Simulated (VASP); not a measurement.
# MgBeS3 (P-3m1) in VASP: a series of runs, part 2 of 2

VASP 6.6.1. The steps go on from the part before.

## 5. Relaxation of cell and atoms, PBE

This run uses another cell than the first one, of 18.07 Å³/atom.

Contents of INCAR:

```
SYSTEM = MgBeS3
PREC = Accurate
ENCUT = 750
EDIFF = 1E-7
ISMEAR = 0
SIGMA = 0.2
LREAL = .False.
LASPH = .True.
NELM = 120
ALGO = Normal
ISIF = 3
LWAVE = .False.
LCHARG = .False.
GGA = PE
IBRION = 2
NSW = 36
EDIFFG = -0.08
GGA_COMPAT = .False.
NELMIN = 4
```

Contents of KPOINTS:

```
regular mesh
0
Gamma
  5 5 1
  0 0 0
```

Contents of POSCAR:

```
MgBeS3
1.0
    3.6000000000      0.0000000000      0.0000000000
   -1.8000000000      3.1176914500      0.0000000000
    0.0000000000      0.0000000000     16.1000000000
Mg Be S
2 2 6
Direct
    0.3333333300      0.6666666700      0.8340000000
    0.6666666700      0.3333333300      0.1660000000
    0.3333333300      0.6666666700      0.3960000000
    0.6666666700      0.3333333300      0.6040000000
    0.0000000000      0.0000000000      0.0660000000
    0.0000000000      0.0000000000      0.9340000000
    0.3333333300      0.6666666700      0.2640000000
    0.6666666700      0.3333333300      0.7360000000
    0.0000000000      0.0000000000      0.4340000000
    0.0000000000      0.0000000000      0.5660000000
```

Potentials or basis: VASP PAW PBE potentials, release 64 (Mg_sv, Be, S).

Command:

```console
$ cat potpaw_PBE.64/Mg_sv/POTCAR potpaw_PBE.64/Be/POTCAR potpaw_PBE.64/S/POTCAR > POTCAR
$ mpirun -np 1 vasp_std > vasp.out
```

OUTCAR:

```text
SYSTEM = MgBeS3
   PREC = Accurate
   ENCUT = 750
   EDIFF = 1E-7
   ISMEAR = 0
   LREAL = .False.
   LASPH = .True.
   NELM = 120
   ISIF = 3
   GGA = PE
   IBRION = 2
   NSW = 36
   EDIFFG = -0.08
   NELMIN = 4

 ion  position               nearest neighbor table
   1  0.333  0.667  0.834-
   2  0.667  0.333  0.166-
   3  0.333  0.667  0.396-   7 2.13   9 2.17   9 2.17   9 2.17
   4  0.667  0.333  0.604-   8 2.13  10 2.17  10 2.17  10 2.17
   5  0.000  0.000  0.066-   6 2.13
   6  0.000  0.000  0.934-   5 2.13
   7  0.333  0.667  0.264-   3 2.13
   8  0.667  0.333  0.736-   4 2.13
   9  0.000  0.000  0.434-  10 2.13   3 2.17   3 2.17   3 2.17
  10  0.000  0.000  0.566-   9 2.13   4 2.17   4 2.17   4 2.17

  LATTYP: Found a hexagonal cell.
 ALAT       =     3.6000000000
 C/A-ratio  =     4.4722222222

  Lattice vectors:

 A1 = (   3.6000000000,   0.0000000000,   0.0000000000)
 A2 = (  -1.8000000000,   3.1176914500,   0.0000000000)
 A3 = (   0.0000000000,   0.0000000000,  16.1000000000)

Analysis of symmetry for initial positions (statically):
=====================================================================
 Subroutine PRICEL returns:
 Original cell was already a primitive cell.

 Routine SETGRP: Setting up the symmetry group for a
 hexagonal supercell.

 Subroutine GETGRP returns: Found 12 space group operations
 (whereof 12 operations were pure point group operations)
 out of a pool of 24 trial point group operations.

The static configuration has the point symmetry D_3d.

Analysis of symmetry for dynamics (positions and initial velocities):
=====================================================================
 Subroutine PRICEL returns:
 Original cell was already a primitive cell.

 Routine SETGRP: Setting up the symmetry group for a
 hexagonal supercell.

 Subroutine GETGRP returns: Found 12 space group operations
 (whereof 12 operations were pure point group operations)
 out of a pool of 24 trial point group operations.

The dynamic configuration has the point symmetry D_3d.

 Subroutine INISYM returns: Found 12 space group operations
 (whereof 12 operations are pure point group operations),
 and found     1 'primitive' translations

----------------------------------------------------------------------------------------

                                     Primitive cell

  volume of cell :     180.7014

  direct lattice vectors                    reciprocal lattice vectors
     3.600000000  0.000000000  0.000000000     0.277777778  0.160375075  0.000000000
    -1.800000000  3.117691450  0.000000000     0.000000000  0.320750150  0.000000000
     0.000000000  0.000000000 16.100000000     0.000000000  0.000000000  0.062111801

  length of vectors
     3.600000000  3.599999997 16.100000000     0.320750150  0.320750150  0.062111801

  position of ions in fractional coordinates (direct lattice)
     0.333333330  0.666666670  0.834000000
     0.666666670  0.333333330  0.166000000
     0.333333330  0.666666670  0.396000000
     0.666666670  0.333333330  0.604000000
     0.000000000  0.000000000  0.066000000
     0.000000000  0.000000000  0.934000000
     0.333333330  0.666666670  0.264000000
     0.666666670  0.333333330  0.736000000
     0.000000000  0.000000000  0.434000000
     0.000000000  0.000000000  0.566000000

  ion indices of the primitive-cell ions
   primitive index   ion index
[... 49 lines left out ...]
   ions per type =               2   2   6
   NGX,Y,Z   is equivalent  to a cutoff of  14.78, 14.78, 14.87 a.u.
   NGXF,Y,Z  is equivalent  to a cutoff of  29.55, 29.55, 29.74 a.u.
 SYSTEM =  MgBeS3
   PREC   = accura    normal or accurate (medium, high low for compatibility)
   ISTART =      0    job   : 0-new  1-cont  2-samecut
   ICHARG =      2    charge: 1-file 2-atom 10-const
   ISPIN  =      1    spin polarized calculation?
   LNONCOLLINEAR =      F non collinear calculations
   LSORBIT =      F    spin-orbit coupling
   LASPH  =      T    aspherical Exc in radial PAW
   ENCUT  =  750.0 eV  55.12 Ry    7.42 a.u.   8.04  8.04 35.95*2*pi/ulx,y,z
   NELM   =    120;   NELMIN=  4; NELMDL= -5     # of ELM steps
   EDIFF  = 0.1E-06   stopping-criterion for ELM
   LREAL  =      F    real-space projection
   EDIFFG = -.8E-01   stopping-criterion for IOM
   NSW    =     36    number of steps for IOM
   IBRION =      2    ionic relax: 0-MD 1-quasi-New 2-CG
   NFREE  =      1    steps in history (QN), initial steepest desc. (CG)
   ISIF   =      3    stress and relaxation
   ISYM   =      2    0-nonsym 1-usesym 2-fastsym
   POTIM  = 0.5000    time-step for ionic-motion
   TEBEG  =    0.0;   TEEND  =   0.0 temperature during run
   PSTRESS=    0.0 pullay stress
   NELECT =      60.0000    total number of electrons
   NUPDOWN=      -1.0000    fix difference up-down
   EMIN   =  10.00;   EMAX   =-10.00  energy-range for DOS
   EFERMI =   0.00;   METHOD = LEGACY
   ISMEAR =     0;   SIGMA  =   0.20  broadening in eV -4-tet -1-fermi 0-gaus
   EFERMI_NEDOS =   21; number of points for ismear=-14 and -15
   IALGO  =     38    algorithm
   IMIX   =      4    mixing-type and parameters
     AMIX     =   0.40;   BMIX     =  1.00
     AMIX_MAG =   1.60;   BMIX_MAG =  1.00
  volume/ion in A,a.u.               =      18.07       121.94
  Fermi-wavevector in a.u.,A,eV,Ry     =   1.133630  2.142250 17.485085  1.285117
  Thomas-Fermi vector in A             =   2.270333
   LORBIT       =      0    0 simple, 1 ext, 2 COOP (PROOUT), +10 PAW based schemes
   GGA     = PE    functional components
   LHFCALC =     F    Hartree Fock is set to
   AEXX    =    0.0000 exact exchange contribution
   IVDW    =     0    specifies the selected vdW correction
   LEPSILON=     F    determine dielectric tensor
   LRPA    =     F    only Hartree local field effects (RPA)
 conjugate gradient relaxation of ions
 non-spin polarized calculation
 Gauss-broadening in eV      SIGMA  =   0.20
  energy-cutoff  :      750.00
  volume of cell :      180.70
 maximum number of plane-waves:      8452
   NGX = 17   NGY = 17   NGZ = 71

--------------------------------------- Ionic step        1  -------------------------------------------

 number of electron      60.0000004 magnetization

 Free energy of the ion-electron system (eV)
  ---------------------------------------------------
  ext. energy  EPLUGINS =         0.00000000
  ---------------------------------------------------
  free energy    TOTEN  =       -41.87422446 eV

  energy without entropy =      -41.80867883  energy(sigma->0) =      -41.84145165

------------------------ aborting loop because EDIFF is reached ----------------------------------------

  FORCE on cell =-STRESS in cart. coord.  units (eV):
  Direction    XX          YY          ZZ          XY          YZ          ZX
  --------------------------------------------------------------------------------------
  -------------------------------------------------------------------------------------
  Total        3.6238950      3.6238950    -12.9005214      0.0000000     -0.0000000      0.0000000
  in kB       32.1310320     32.1310319   -114.3816447      0.0000000     -0.0000000      0.0000000
  external PRESSURE =     -16.7065269 kB  Pullay stress =       0.0000000 kB
[... 113 lines left out ...]
  FREE ENERGIE OF THE ION-ELECTRON SYSTEM (eV)
  ---------------------------------------------------
  free  energy   TOTEN  =       -42.6080495988 eV

  energy  without entropy=      -42.5704368182  energy(sigma->0) =      -42.58924321

 E-fermi :   4.6459     XC(G=0):  -9.3727

 val. band max:        4.6172379798   @ k =   0.0000   0.0000   0.0000
 cond. band min:       4.7527220449   @ k =   0.0000   0.0000   0.0000
 fundamental gap:      0.1354840651
 Fermi energy:         4.6459139244

 k-point     1 :       0.0000    0.0000    0.0000
  band No.  band energies     occupation
      1     -70.6821      2.00000
      2     -70.6821      2.00000
      3     -37.4533      2.00000
      4     -37.4533      2.00000
      5     -37.4532      2.00000
      6     -37.4532      2.00000
[... 184 lines left out ...]
     35       8.5914      0.00000
     36       9.1132      0.00000

[... ionic steps 4 to 12 ...]

--------------------------------------- Ionic step       13  -------------------------------------------

 number of electron      59.9999987 magnetization

------------------------ aborting loop because EDIFF is reached ----------------------------------------
[... 83 lines left out ...]
--------------------------------------- Ionic step       15  -------------------------------------------

 number of electron      59.9999987 magnetization

 Free energy of the ion-electron system (eV)
  ---------------------------------------------------
  ext. energy  EPLUGINS =         0.00000000
  ---------------------------------------------------
  free energy    TOTEN  =       -43.11095011 eV

  energy without entropy =      -43.07533578  energy(sigma->0) =      -43.09314294

 E-fermi :   4.4722     XC(G=0):  -9.3175

 val. band max:        4.3816317736   @ k =   0.0000   0.0000   0.0000
 cond. band min:       4.6248449557   @ k =   0.0000   0.0000   0.0000
 fundamental gap:      0.2432131821
 Fermi energy:         4.4721574303

 k-point     1 :       0.0000    0.0000    0.0000
  band No.  band energies     occupation
      1     -70.6517      2.00000
      2     -70.6517      2.00000
      3     -37.4205      2.00000
      4     -37.4205      2.00000
      5     -37.4205      2.00000
      6     -37.4205      2.00000
[... 221 lines left out ...]
  FREE ENERGIE OF THE ION-ELECTRON SYSTEM (eV)
  ---------------------------------------------------
  free  energy   TOTEN  =       -43.1109501115 eV

  energy  without entropy=      -43.0753357762  energy(sigma->0) =      -43.09314294

 reached required accuracy - stopping structural energy minimisation
```

Wall time 7.1 min (1 thread of Intel Xeon 6975P-C (Granite Rapids), shared host); peak memory 0.44 GiB.

What came out:

```yaml
Free_energy: -43.1110 eV
Relaxed_volume: 18.23 Å³/atom
Relaxed_cell: a = 3.751 Å, b = 3.751 Å, c = 14.955 Å, α = 90.00°, β = 90.00°, γ = 120.00°
Space_group_after_relaxing_to_0.1_Å: P-3m1 (No. 164)
Energy_gained_by_relaxing: 123.7 meV/atom
Ionic_steps: 15
Pressure_after_relaxing: 0.0 GPa
Largest_force_after_relaxing: 0.074 eV/Å
Band_gap_on_the_k_mesh: 0.24 eV
```

Forces on the atoms (eV/Å):
```
Mg   0.000  0.000 -0.052
Mg   0.000  0.000  0.052
Be   0.000  0.000 -0.005
Be   0.000  0.000  0.005
S    0.000  0.000  0.074
S    0.000  0.000 -0.074
S    0.000  0.000 -0.019
S    0.000  0.000  0.019
S    0.000  0.000 -0.047
S    0.000  0.000  0.047
```

Step by step:
```csv
step,energy change (eV),largest force (eV/Å),pressure (GPa),volume (Å³)
1,0.0000,1.7823,-1.67,180.70
2,-0.7272,1.9993,2.60,175.43
3,-0.7338,1.7617,2.13,175.86
4,-1.0128,0.9635,0.37,179.91
5,-1.0166,0.9252,0.17,180.54
6,-1.1097,0.4353,-0.41,182.13
7,-1.1199,0.6273,-0.61,182.89
8,-1.1676,0.4515,0.40,181.72
9,-1.1680,0.5369,0.51,181.60
10,-1.2082,0.2176,0.31,181.87
11,-1.2289,0.1598,0.16,182.18
12,-1.2300,0.2311,0.12,182.28
13,-1.2356,0.1267,-0.15,182.65
14,-1.2357,0.1063,-0.20,182.72
15,-1.2367,0.0741,0.02,182.28
```

Final structure:
```
Mg Be S
1.0
     3.75150    0.00000    0.00000
    -1.87575    3.24889    0.00000
     0.00000    0.00000   14.95522
Mg Be S
2 2 6
Direct
  0.33333 0.66667 0.84288
  0.66667 0.33333 0.15712
  0.33333 0.66667 0.37859
  0.66667 0.33333 0.62141
  0.00000 0.00000 0.06892
  0.00000 0.00000 0.93108
  0.33333 0.66667 0.24876
  0.66667 0.33333 0.75124
  0.00000 0.00000 0.42592
  0.00000 0.00000 0.57408
```

Caveat: an odd mesh through Γ misses points on the zone boundary, where band edges can lie; the relaxation stopped at a loose force limit of 0.08 eV/Å, so its end isn't a converged minimum.

## 6. Summary

| task | cell | k mesh | cutoff (eV) | mended | gap on the mesh (eV) | pressure (GPa) | largest force (eV/Å) |
| --- | --- | --- | --- | --- | --- | --- | --- |
| single point | a = 3.761, b = 3.761, c = 14.925 Å, angles 90.0, 90.0, 120.0°, 10 atoms, atomic positions A | 6 × 6 × 2 | 600 | - | 0.27 | -0.1 | 0.18 |
| single point | a = 3.738, b = 3.738, c = 15.043 Å, angles 90.0, 90.0, 120.0°, 10 atoms, atomic positions B | 5 × 5 × 1 | 750 | yes | 0.10 | -0.2 | 0.11 |
| single point | a = 3.761, b = 3.761, c = 14.925 Å, angles 90.0, 90.0, 120.0°, 10 atoms, atomic positions A | 6 × 6 × 2 | 750 | yes | 0.27 | -0.2 | 0.18 |
| relaxation of cell and atoms | relaxed from a = 3.600, b = 3.600, c = 16.100 Å, angles 90.0, 90.0, 120.0°, 10 atoms, atomic positions C | 5 × 5 × 1 | 750 | yes | 0.24 | 0.0 | 0.07 |

Alike in all rows: level PBE; potentials or basis VASP PAW PBE potentials, release 64 (Mg_sv, Be, S); no spin polarisation; smearing gaussian 0.2 eV.

Caveats: an odd mesh through Γ misses points on the zone boundary, where band edges can lie (at least some runs); the cutoff is under 1.25 times the usual one of these potentials, so pressure, stress and relaxed cells hold a basis-set (Pulay) error (at least some runs); the relaxation stopped at a loose force limit of 0.08 eV/Å, so its end isn't a converged minimum (at least some runs).

Total energies depend on the potentials used, so only differences within one code and one set of settings carry meaning.

Follow-up:

There is a fault in the input of one of the VASP runs behind these results (MgBeS3, PBE, 6×6×2 mesh, Mg_sv; its input isn't in this part, but step 6 uses its results). ENCUT = 600 eV leaves little margin over the default cutoff (ENMAX) of the Mg_sv potential. An incomplete basis shows most in the stress, where it acts as a false pressure (Pulay stress), and so also in a relaxed cell. The usual choice for stresses is about 1.3 times the largest ENMAX.

The run was repeated with this line in the INCAR, and nothing else changed:

```
ENCUT = 650
```

|  | first run | second run |
| --- | --- | --- |
| pressure (GPa) | -0.07 | -0.14 |
| gap on the k mesh (eV) | 0.27 | 0.27 |
| largest force on an atom, counting any that are held fixed (eV/Å) | 0.178 | 0.177 |

Here the changes are small in absolute terms, which could only be known by checking.

Both runs used VASP 6.6.1, the later one in a build with local bug fixes that don't change this comparison. The second took 128 s on one core of an Intel Xeon 6975P-C, on a shared host.
